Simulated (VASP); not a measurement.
# TaN (Fm-3m) in VASP: notebook

The runs below take TaN through vibrations by perturbation theory, with PBE.

Everything below comes from runs of VASP 6.6.1. Logs are shortened: lines on timing, memory, paths and dates and some standing lists are left out, and cuts for length are marked.

## Step 1: The cell of the first run

The structure is cubic, space group Fm-3m (No. 225). Conventional cell: a = 4.369 Å, b = 4.369 Å, c = 4.369 Å, α = 90.00°, β = 90.00°, γ = 90.00°. Ta (site symmetry m-3m) has 6 N at 2.18 Å within 2.9 Å. N (site symmetry m-3m) has 6 Ta at 2.18 Å within 2.9 Å.

## Step 2: Vibrations by perturbation theory, PBE

Input file INCAR:

```
PREC = Accurate
ENCUT = 520
EDIFF = 1E-8
ISMEAR = -1
SIGMA = 0.15
LREAL = False
LASPH = True
NELM = 60
ALGO = Normal
ISIF = 2
LWAVE = False
LCHARG = False
GGA = PE
NBANDS = 15
IBRION = 8
NSW = 1
```

Input file KPOINTS:

```
regular mesh
0
Gamma
  16 16 16
```

Input file POSCAR:

```
TaN
1.0
    0.0000000000      2.1843744755      2.1843744755
    2.1843744755      0.0000000000      2.1843744755
    2.1843744755      2.1843744755      0.0000000000
Ta N
1 1
Direct
    0.5000000000      0.5000000000      0.5000000000
    0.0000000000      0.0000000000      0.0000000000
```

Potentials or basis: VASP PAW PBE potentials, release 64 (Ta_pv, N).

Run with:

```bash
$ cat potpaw_PBE.64/Ta_pv/POTCAR potpaw_PBE.64/N/POTCAR > POTCAR
$ mpirun -np 1 vasp_std > vasp.out
```

OUTCAR:

```text
PREC = Accurate
   ENCUT = 520
   EDIFF = 1E-8
   ISMEAR = -1
   LREAL = False
   LASPH = True
   NELM = 60
   ISIF = 2
   GGA = PE
   IBRION = 8
   NSW = 1

 ion  position               nearest neighbor table
   1  0.500  0.500  0.500-   2 2.18   2 2.18   2 2.18   2 2.18   2 2.18   2 2.18
   2  0.000  0.000  0.000-   1 2.18   1 2.18   1 2.18   1 2.18   1 2.18   1 2.18

  LATTYP: Found a face centered cubic cell.
 ALAT       =     4.3687489510

  Lattice vectors:

 A1 = (   0.0000000000,   2.1843744755,   2.1843744755)
 A2 = (   2.1843744755,   0.0000000000,   2.1843744755)
 A3 = (   2.1843744755,   2.1843744755,   0.0000000000)

Analysis of symmetry for initial positions (statically):
=====================================================================
 Subroutine PRICEL returns:
 Original cell was already a primitive cell.

 Routine SETGRP: Setting up the symmetry group for a
 face centered cubic supercell.

 Subroutine GETGRP returns: Found 48 space group operations
 (whereof 48 operations were pure point group operations)
 out of a pool of 48 trial point group operations.

The static configuration has the point symmetry O_h .

Analysis of symmetry for dynamics (positions and initial velocities):
=====================================================================
 Subroutine PRICEL returns:
 Original cell was already a primitive cell.

 Routine SETGRP: Setting up the symmetry group for a
 face centered cubic supercell.

 Subroutine GETGRP returns: Found 48 space group operations
 (whereof 48 operations were pure point group operations)
 out of a pool of 48 trial point group operations.

The dynamic configuration has the point symmetry O_h .

 Subroutine INISYM returns: Found 48 space group operations
 (whereof 48 operations are pure point group operations),
 and found     1 'primitive' translations

----------------------------------------------------------------------------------------

[... 590 lines left out ...]
  external PRESSURE =     129.3338859 kB  Pullay stress =       0.0000000 kB

 VOLUME and BASIS-vectors are now :
 -----------------------------------------------------------------------------
  energy-cutoff  :      520.00
  volume of cell :       20.85
      direct lattice vectors                 reciprocal lattice vectors
     0.000000000  2.184374475  2.184374475    -0.228898481  0.228898481  0.228898481
     2.184374475  0.000000000  2.184374475     0.228898481 -0.228898481  0.228898481
     2.184374475  2.184374475  0.000000000     0.228898481  0.228898481 -0.228898481

 POSITION                                       TOTAL-FORCE (eV/Angst)
 -----------------------------------------------------------------------------------
      2.18437      2.18437      2.18437         0.000000      0.000000      0.000000
      0.00000      0.00000      0.00000         0.000000      0.000000     -0.000000
 -----------------------------------------------------------------------------------
    total drift:                                0.000000     -0.000000     -0.000000

  FREE ENERGIE OF THE ION-ELECTRON SYSTEM (eV)
  ---------------------------------------------------
  free  energy   TOTEN  =       -21.8270313032 eV

  energy  without entropy=      -21.7666650657  energy(sigma->0) =      -21.79684818

[... ionic steps 2 to 3 ...]

--------------------------------------- Ionic step        4  -------------------------------------------

------------------------ aborting loop because EDIFF is reached ----------------------------------------

[... ionic steps 5 to 6 ...]

--------------------------------------- Ionic step        7  -------------------------------------------

 Free energy of the ion-electron system (eV)
  ---------------------------------------------------
  ---------------------------------------------------
  free energy    TOTEN  =        -0.23566878 eV

  energy without entropy =       -0.23566878

------------------------ aborting loop because EDIFF is reached ----------------------------------------

 INTERNAL STRAIN TENSOR  FOR ION    2  DIRECTION 1   (eV/Angst):
 -----------------------------------------------------------------------------
     0.04406  0.00000 -0.00000
    -0.00000 -0.02005  0.00000
     0.00000  0.00000 -0.02005

 INTERNAL STRAIN TENSOR FOR ION    2 for displacements in x,y,z  (eV/Angst):
          X           Y           Z          XY          YZ          ZX
  --------------------------------------------------------------------------------
  x     0.00000     0.00000     0.00000     0.00000     0.00000     0.00000
  y     0.00000     0.00000     0.00000     0.00000     0.00000     0.00000
  z     0.00000     0.00000     0.00000     0.00000     0.00000     0.00000

 SECOND DERIVATIVES (NOT SYMMETRIZED)
 ------------------------------------
               1X          1Y          1Z          2X          2Y          2Z
  1X    -8.674655    0.000000    0.000000    8.674655    0.000000    0.000000
  1Y     0.000000   -8.674655    0.000000    0.000000    8.674655    0.000000
  1Z     0.000000    0.000000   -8.674655    0.000000    0.000000    8.674655
  2X     8.677526    0.000000    0.000000   -8.677526    0.000000    0.000000
  2Y     0.000000    8.677526    0.000000    0.000000   -8.677526    0.000000
  2Z     0.000000    0.000000    8.677526    0.000000    0.000000   -8.677526

 Eigenvectors and eigenvalues of the dynamical matrix
 ----------------------------------------------------

   1 f  =   12.774609 THz    80.265235 2PiTHz  426.115087 cm-1    52.831514 meV
             X         Y         Z           dx          dy          dz
      2.184374  2.184374  2.184374     0.000000    0.267949    0.000000
      0.000000  0.000000  0.000000     0.000000   -0.963433    0.000000
[... 21 lines left out ...]
   6 f/i=    0.000546 THz     0.003429 2PiTHz    0.018202 cm-1     0.002257 meV
             X         Y         Z           dx          dy          dz
      2.184374  2.184374  2.184374     0.000000    0.000000    0.963433
      0.000000  0.000000  0.000000     0.000000    0.000000    0.267949

--------------------------------------------------------------------------------------------------------

 ELASTIC MODULI CONTR FROM IONIC RELAXATION (kBar)
 Direction    XX          YY          ZZ          XY          YZ          ZX
 --------------------------------------------------------------------------------
 XX           0.0000      0.0000      0.0000      0.0000      0.0000      0.0000
 YY           0.0000      0.0000      0.0000      0.0000      0.0000      0.0000
 ZZ           0.0000      0.0000      0.0000      0.0000      0.0000      0.0000
 XY           0.0000      0.0000      0.0000      0.0000      0.0000      0.0000
 YZ           0.0000      0.0000      0.0000      0.0000      0.0000      0.0000
 ZX           0.0000      0.0000      0.0000      0.0000      0.0000      0.0000
 --------------------------------------------------------------------------------
```

OSZICAR:

```text
N       E                     dE             d eps       ncg     rms          rms(c)
DAV:   1     0.901496731190E+02    0.90150E+02   -0.88663E+03  4350   0.113E+03
DAV:   2    -0.220535105914E+02   -0.11220E+03   -0.10545E+03  5407   0.304E+02
DAV:   3    -0.248410339655E+02   -0.27875E+01   -0.27660E+01  4777   0.447E+01
DAV:   4    -0.248515349859E+02   -0.10501E-01   -0.10496E-01  5845   0.293E+00
[... 46 lines left out ...]
RMM:  10    -0.235668725218E+00    0.18978E-06    0.90222E-09 20283   0.487E-05    0.474E-06
RMM:  11    -0.235668757920E+00   -0.32702E-07   -0.26267E-09 18863   0.111E-05    0.112E-06
RMM:  12    -0.235668789267E+00   -0.31347E-07    0.39044E-10 16730   0.423E-06    0.361E-07
RMM:  13    -0.235668784568E+00    0.46989E-08    0.59696E-10  8134   0.185E-06    0.105E-07
 Linear response finished
```

stdout:

```text
POSCAR found type information on POSCAR TaN
 POSCAR found :  2 types and       2 ions
 scaLAPACK will be used
 LDA part: xc-table for (Slater+PW92), standard interpolation
 POSCAR, INCAR and KPOINTS ok, starting setup
 FFT: planning ... GRIDC
 FFT: planning ... GRID_SOFT
 FFT: planning ... GRID
 WAVECAR not read
 entering main loop
 Linear response reoptimize wavefunctions to high precision
 Linear response DOF=           2
 Linear response progress:
 first order change of Fermi-energy   0.32863E-03
 force on displaced ion       1 direction 1 :  -8.675   0.000   0.000
 Linear response progress:
 first order change of Fermi-energy  -0.65381E-04
 force on displaced ion       2 direction 1 :  -8.678   0.000   0.000
 Linear response finished
```

Wall time 3.9 min (1 thread of AMD EPYC 9R45 (Zen 5), shared host); peak memory 0.33 GiB.

What came out:

```yaml
Highest_phonon_frequency_at_Γ: 426 cm⁻¹
```

Phonon frequencies in cm⁻¹ (negative: imaginary):
| q point | frequencies |
| --- | --- |
| (0.000, 0.000, 0.000) | 0 0 0 426 426 426 |

Caveat: the cell stands under pressure or tension, which shifts response properties; spin-orbit coupling is left out, which moves the levels of the heavy elements.

## Step 3: Vibrations by perturbation theory, PBE

This run uses another cell than the first one, of 10.59 Å³/atom.

Input file INCAR:

```
PREC = Accurate
ENCUT = 520
EDIFF = 1E-8
ISMEAR = -1
SIGMA = 0.15
LREAL = F
LASPH = T
NELM = 80
ALGO = Normal
ISIF = 2
LWAVE = F
LCHARG = T
GGA = PE
IBRION = 8
NSW = 1
```

Input file KPOINTS:

```
Automatic mesh
0
Gamma
  16 16 16
```

Input file POSCAR:

```
TaN
1.0
    0.0000000000      2.1962985419      2.1962985419
    2.1962985419      0.0000000000      2.1962985419
    2.1962985419      2.1962985419      0.0000000000
Ta N
1 1
Direct
    0.5000000000      0.5000000000      0.5000000000
    0.0000000000      0.0000000000      0.0000000000
```

Potentials or basis: VASP PAW PBE potentials, release 64 (Ta_pv, N).

Run with:

```bash
$ cat potpaw_PBE.64/Ta_pv/POTCAR potpaw_PBE.64/N/POTCAR > POTCAR
$ mpirun -np 1 vasp_std > vasp.out
```

OUTCAR:

```text
PREC = Accurate
   ENCUT = 520
   EDIFF = 1E-8
   ISMEAR = -1
   LREAL = F
   LASPH = T
   NELM = 80
   ISIF = 2
   GGA = PE
   IBRION = 8
   NSW = 1

 ion  position               nearest neighbor table
   1  0.500  0.500  0.500-   2 2.20   2 2.20   2 2.20   2 2.20   2 2.20   2 2.20
   2  0.000  0.000  0.000-   1 2.20   1 2.20   1 2.20   1 2.20   1 2.20   1 2.20

  LATTYP: Found a face centered cubic cell.
 ALAT       =     4.3925970838

  Lattice vectors:

 A1 = (   0.0000000000,   2.1962985419,   2.1962985419)
 A2 = (   2.1962985419,   0.0000000000,   2.1962985419)
 A3 = (   2.1962985419,   2.1962985419,   0.0000000000)

Analysis of symmetry for initial positions (statically):
=====================================================================
 Subroutine PRICEL returns:
 Original cell was already a primitive cell.

 Routine SETGRP: Setting up the symmetry group for a
 face centered cubic supercell.

 Subroutine GETGRP returns: Found 48 space group operations
 (whereof 48 operations were pure point group operations)
 out of a pool of 48 trial point group operations.

The static configuration has the point symmetry O_h .

Analysis of symmetry for dynamics (positions and initial velocities):
=====================================================================
 Subroutine PRICEL returns:
 Original cell was already a primitive cell.

 Routine SETGRP: Setting up the symmetry group for a
 face centered cubic supercell.

 Subroutine GETGRP returns: Found 48 space group operations
 (whereof 48 operations were pure point group operations)
 out of a pool of 48 trial point group operations.

[... 542 lines left out ...]
    total drift:                                0.000000     -0.000000     -0.000000

  FREE ENERGIE OF THE ION-ELECTRON SYSTEM (eV)
  ---------------------------------------------------
  free  energy   TOTEN  =       -21.8484340236 eV

  energy  without entropy=      -21.7868154081  energy(sigma->0) =      -21.81762472

[... ionic steps 2 to 3 ...]

--------------------------------------- Ionic step        4  -------------------------------------------

------------------------ aborting loop because EDIFF is reached ----------------------------------------

[... ionic steps 5 to 6 ...]

--------------------------------------- Ionic step        7  -------------------------------------------

 Free energy of the ion-electron system (eV)
  ---------------------------------------------------
  ---------------------------------------------------
  free energy    TOTEN  =        -0.23528974 eV

  energy without entropy =       -0.23528974

------------------------ aborting loop because EDIFF is reached ----------------------------------------

 INTERNAL STRAIN TENSOR  FOR ION    2  DIRECTION 1   (eV/Angst):
 -----------------------------------------------------------------------------
     0.04494 -0.00000  0.00000
     0.00000 -0.02028 -0.00000
     0.00000 -0.00000 -0.02028

 INTERNAL STRAIN TENSOR FOR ION    2 for displacements in x,y,z  (eV/Angst):
          X           Y           Z          XY          YZ          ZX
  --------------------------------------------------------------------------------
  x     0.00000     0.00000     0.00000     0.00000     0.00000     0.00000
  y     0.00000     0.00000     0.00000     0.00000     0.00000     0.00000
  z     0.00000     0.00000     0.00000     0.00000     0.00000     0.00000

 SECOND DERIVATIVES (NOT SYMMETRIZED)
 ------------------------------------
               1X          1Y          1Z          2X          2Y          2Z
  1X    -7.850621    0.000000    0.000000    7.850621    0.000000    0.000000
  1Y     0.000000   -7.850621    0.000000    0.000000    7.850621    0.000000
  1Z     0.000000    0.000000   -7.850621    0.000000    0.000000    7.850621
  2X     7.842818    0.000000    0.000000   -7.842818    0.000000    0.000000
  2Y     0.000000    7.842818    0.000000    0.000000   -7.842818    0.000000
  2Z     0.000000    0.000000    7.842818    0.000000    0.000000   -7.842818

 Eigenvectors and eigenvalues of the dynamical matrix
 ----------------------------------------------------

   1 f  =   12.145248 THz    76.310844 2PiTHz  405.121869 cm-1    50.228688 meV
             X         Y         Z           dx          dy          dz
      2.196299  2.196299  2.196299     0.000000    0.268114    0.000000
      0.000000  0.000000  0.000000     0.000000   -0.963387    0.000000
[... 21 lines left out ...]
   6 f/i=    0.001560 THz     0.009801 2PiTHz    0.052034 cm-1     0.006451 meV
             X         Y         Z           dx          dy          dz
      2.196299  2.196299  2.196299    -0.100459    0.385514    0.877155
      0.000000  0.000000  0.000000    -0.027958    0.107290    0.244115

--------------------------------------------------------------------------------------------------------

 ELASTIC MODULI CONTR FROM IONIC RELAXATION (kBar)
 Direction    XX          YY          ZZ          XY          YZ          ZX
 --------------------------------------------------------------------------------
 XX           0.0000      0.0000      0.0000      0.0000      0.0000      0.0000
 YY           0.0000      0.0000      0.0000      0.0000      0.0000      0.0000
 ZZ           0.0000      0.0000      0.0000      0.0000      0.0000      0.0000
 XY           0.0000      0.0000      0.0000      0.0000      0.0000      0.0000
 YZ           0.0000      0.0000      0.0000      0.0000      0.0000      0.0000
 ZX           0.0000      0.0000      0.0000      0.0000      0.0000      0.0000
 --------------------------------------------------------------------------------
```

OSZICAR:

```text
N       E                     dE             d eps       ncg     rms          rms(c)
DAV:   1     0.880371338389E+02    0.88037E+02   -0.93148E+03  3488   0.142E+03
DAV:   2    -0.210867152855E+02   -0.10912E+03   -0.10317E+03  4032   0.336E+02
DAV:   3    -0.248239003977E+02   -0.37372E+01   -0.36175E+01  4344   0.563E+01
[... 42 lines left out ...]
RMM:   8    -0.235292848906E+00   -0.52745E-05   -0.14096E-07 14855   0.149E-03    0.212E-04
RMM:   9    -0.235289648857E+00    0.32000E-05    0.14152E-07 14389   0.584E-04    0.276E-05
RMM:  10    -0.235289625441E+00    0.23415E-07   -0.93070E-09 16389   0.174E-04    0.168E-05
RMM:  11    -0.235289764855E+00   -0.13941E-06   -0.21441E-08 15886   0.500E-05    0.737E-06
RMM:  12    -0.235289730218E+00    0.34637E-07   -0.10106E-09 15109   0.183E-05    0.243E-06
RMM:  13    -0.235289737065E+00   -0.68473E-08   -0.11733E-08 10699   0.827E-06    0.678E-07
 Linear response finished
```

stdout:

```text
POSCAR found type information on POSCAR TaN
 POSCAR found :  2 types and       2 ions
 scaLAPACK will be used
 LDA part: xc-table for (Slater+PW92), standard interpolation
 POSCAR, INCAR and KPOINTS ok, starting setup
 FFT: planning ... GRIDC
 FFT: planning ... GRID_SOFT
 FFT: planning ... GRID
 WAVECAR not read
 entering main loop
[... 19 lines left out ...]
 -----------------------------------------------------------------------------

 Linear response reoptimize wavefunctions to high precision
 Linear response DOF=           2
 Linear response progress:
 first order change of Fermi-energy   0.34303E-03
 force on displaced ion       1 direction 1 :  -7.851   0.000   0.000
 Linear response progress:
 first order change of Fermi-energy  -0.65488E-04
 force on displaced ion       2 direction 1 :  -7.843   0.000   0.000
 Linear response finished
```

Run time: 5.8 min. Hardware: 1 thread of Intel Xeon 8259CL, shared host; peak memory 0.36 GiB.

Results:

```yaml
Highest_phonon_frequency_at_Γ: 405 cm⁻¹
```

Phonon frequencies in cm⁻¹ (negative: imaginary):
```
              q point        frequencies
(0.000, 0.000, 0.000)  0 0 0 405 405 405
```

Caveat: the cell stands under pressure or tension, which shifts response properties; spin-orbit coupling is left out, which moves the levels of the heavy elements.

(Part 1 of 2 ends here.)

A second look at the settings:

The output of one of the VASP runs behind these results (TaN, PBE, 16×16×16 mesh) holds a warning:

```
Your highest band is occupied at some k-points! Unless you are
performing a calculation for an insulator or semiconductor, without
unoccupied bands, you have included TOO FEW BANDS!! Please increase
the parameter NBANDS in file INCAR to ensure that the highest band
is unoccupied at all k-points. It is always recommended to include
a few unoccupied bands to accelerate the convergence of
molecular-dynamics runs (even for insulators or semiconductors),
since the presence of unoccupied bands improves wavefunction
prediction and helps to suppress 'band-crossings'.
```

With 12 bands the highest one wasn't always empty. A run without an empty band can't tell whether further states should be occupied, and if they should, its results are off.

The run was repeated with this line in the INCAR, all else as before:

```
NBANDS = 18
```

The warning no longer appears.

|  | first run | second run |
| --- | --- | --- |
| lowest mode of the calculated cell (cm⁻¹) | 0 | 0 |
| highest mode of the calculated cell (cm⁻¹) | 405 | 405 |

Here the values hardly move, which could only be known by checking.

Both runs used VASP 6.6.1, the later one in a build with local bug fixes. The second took 222 s on one core of an Intel Xeon Platinum 8259CL, on a shared host.
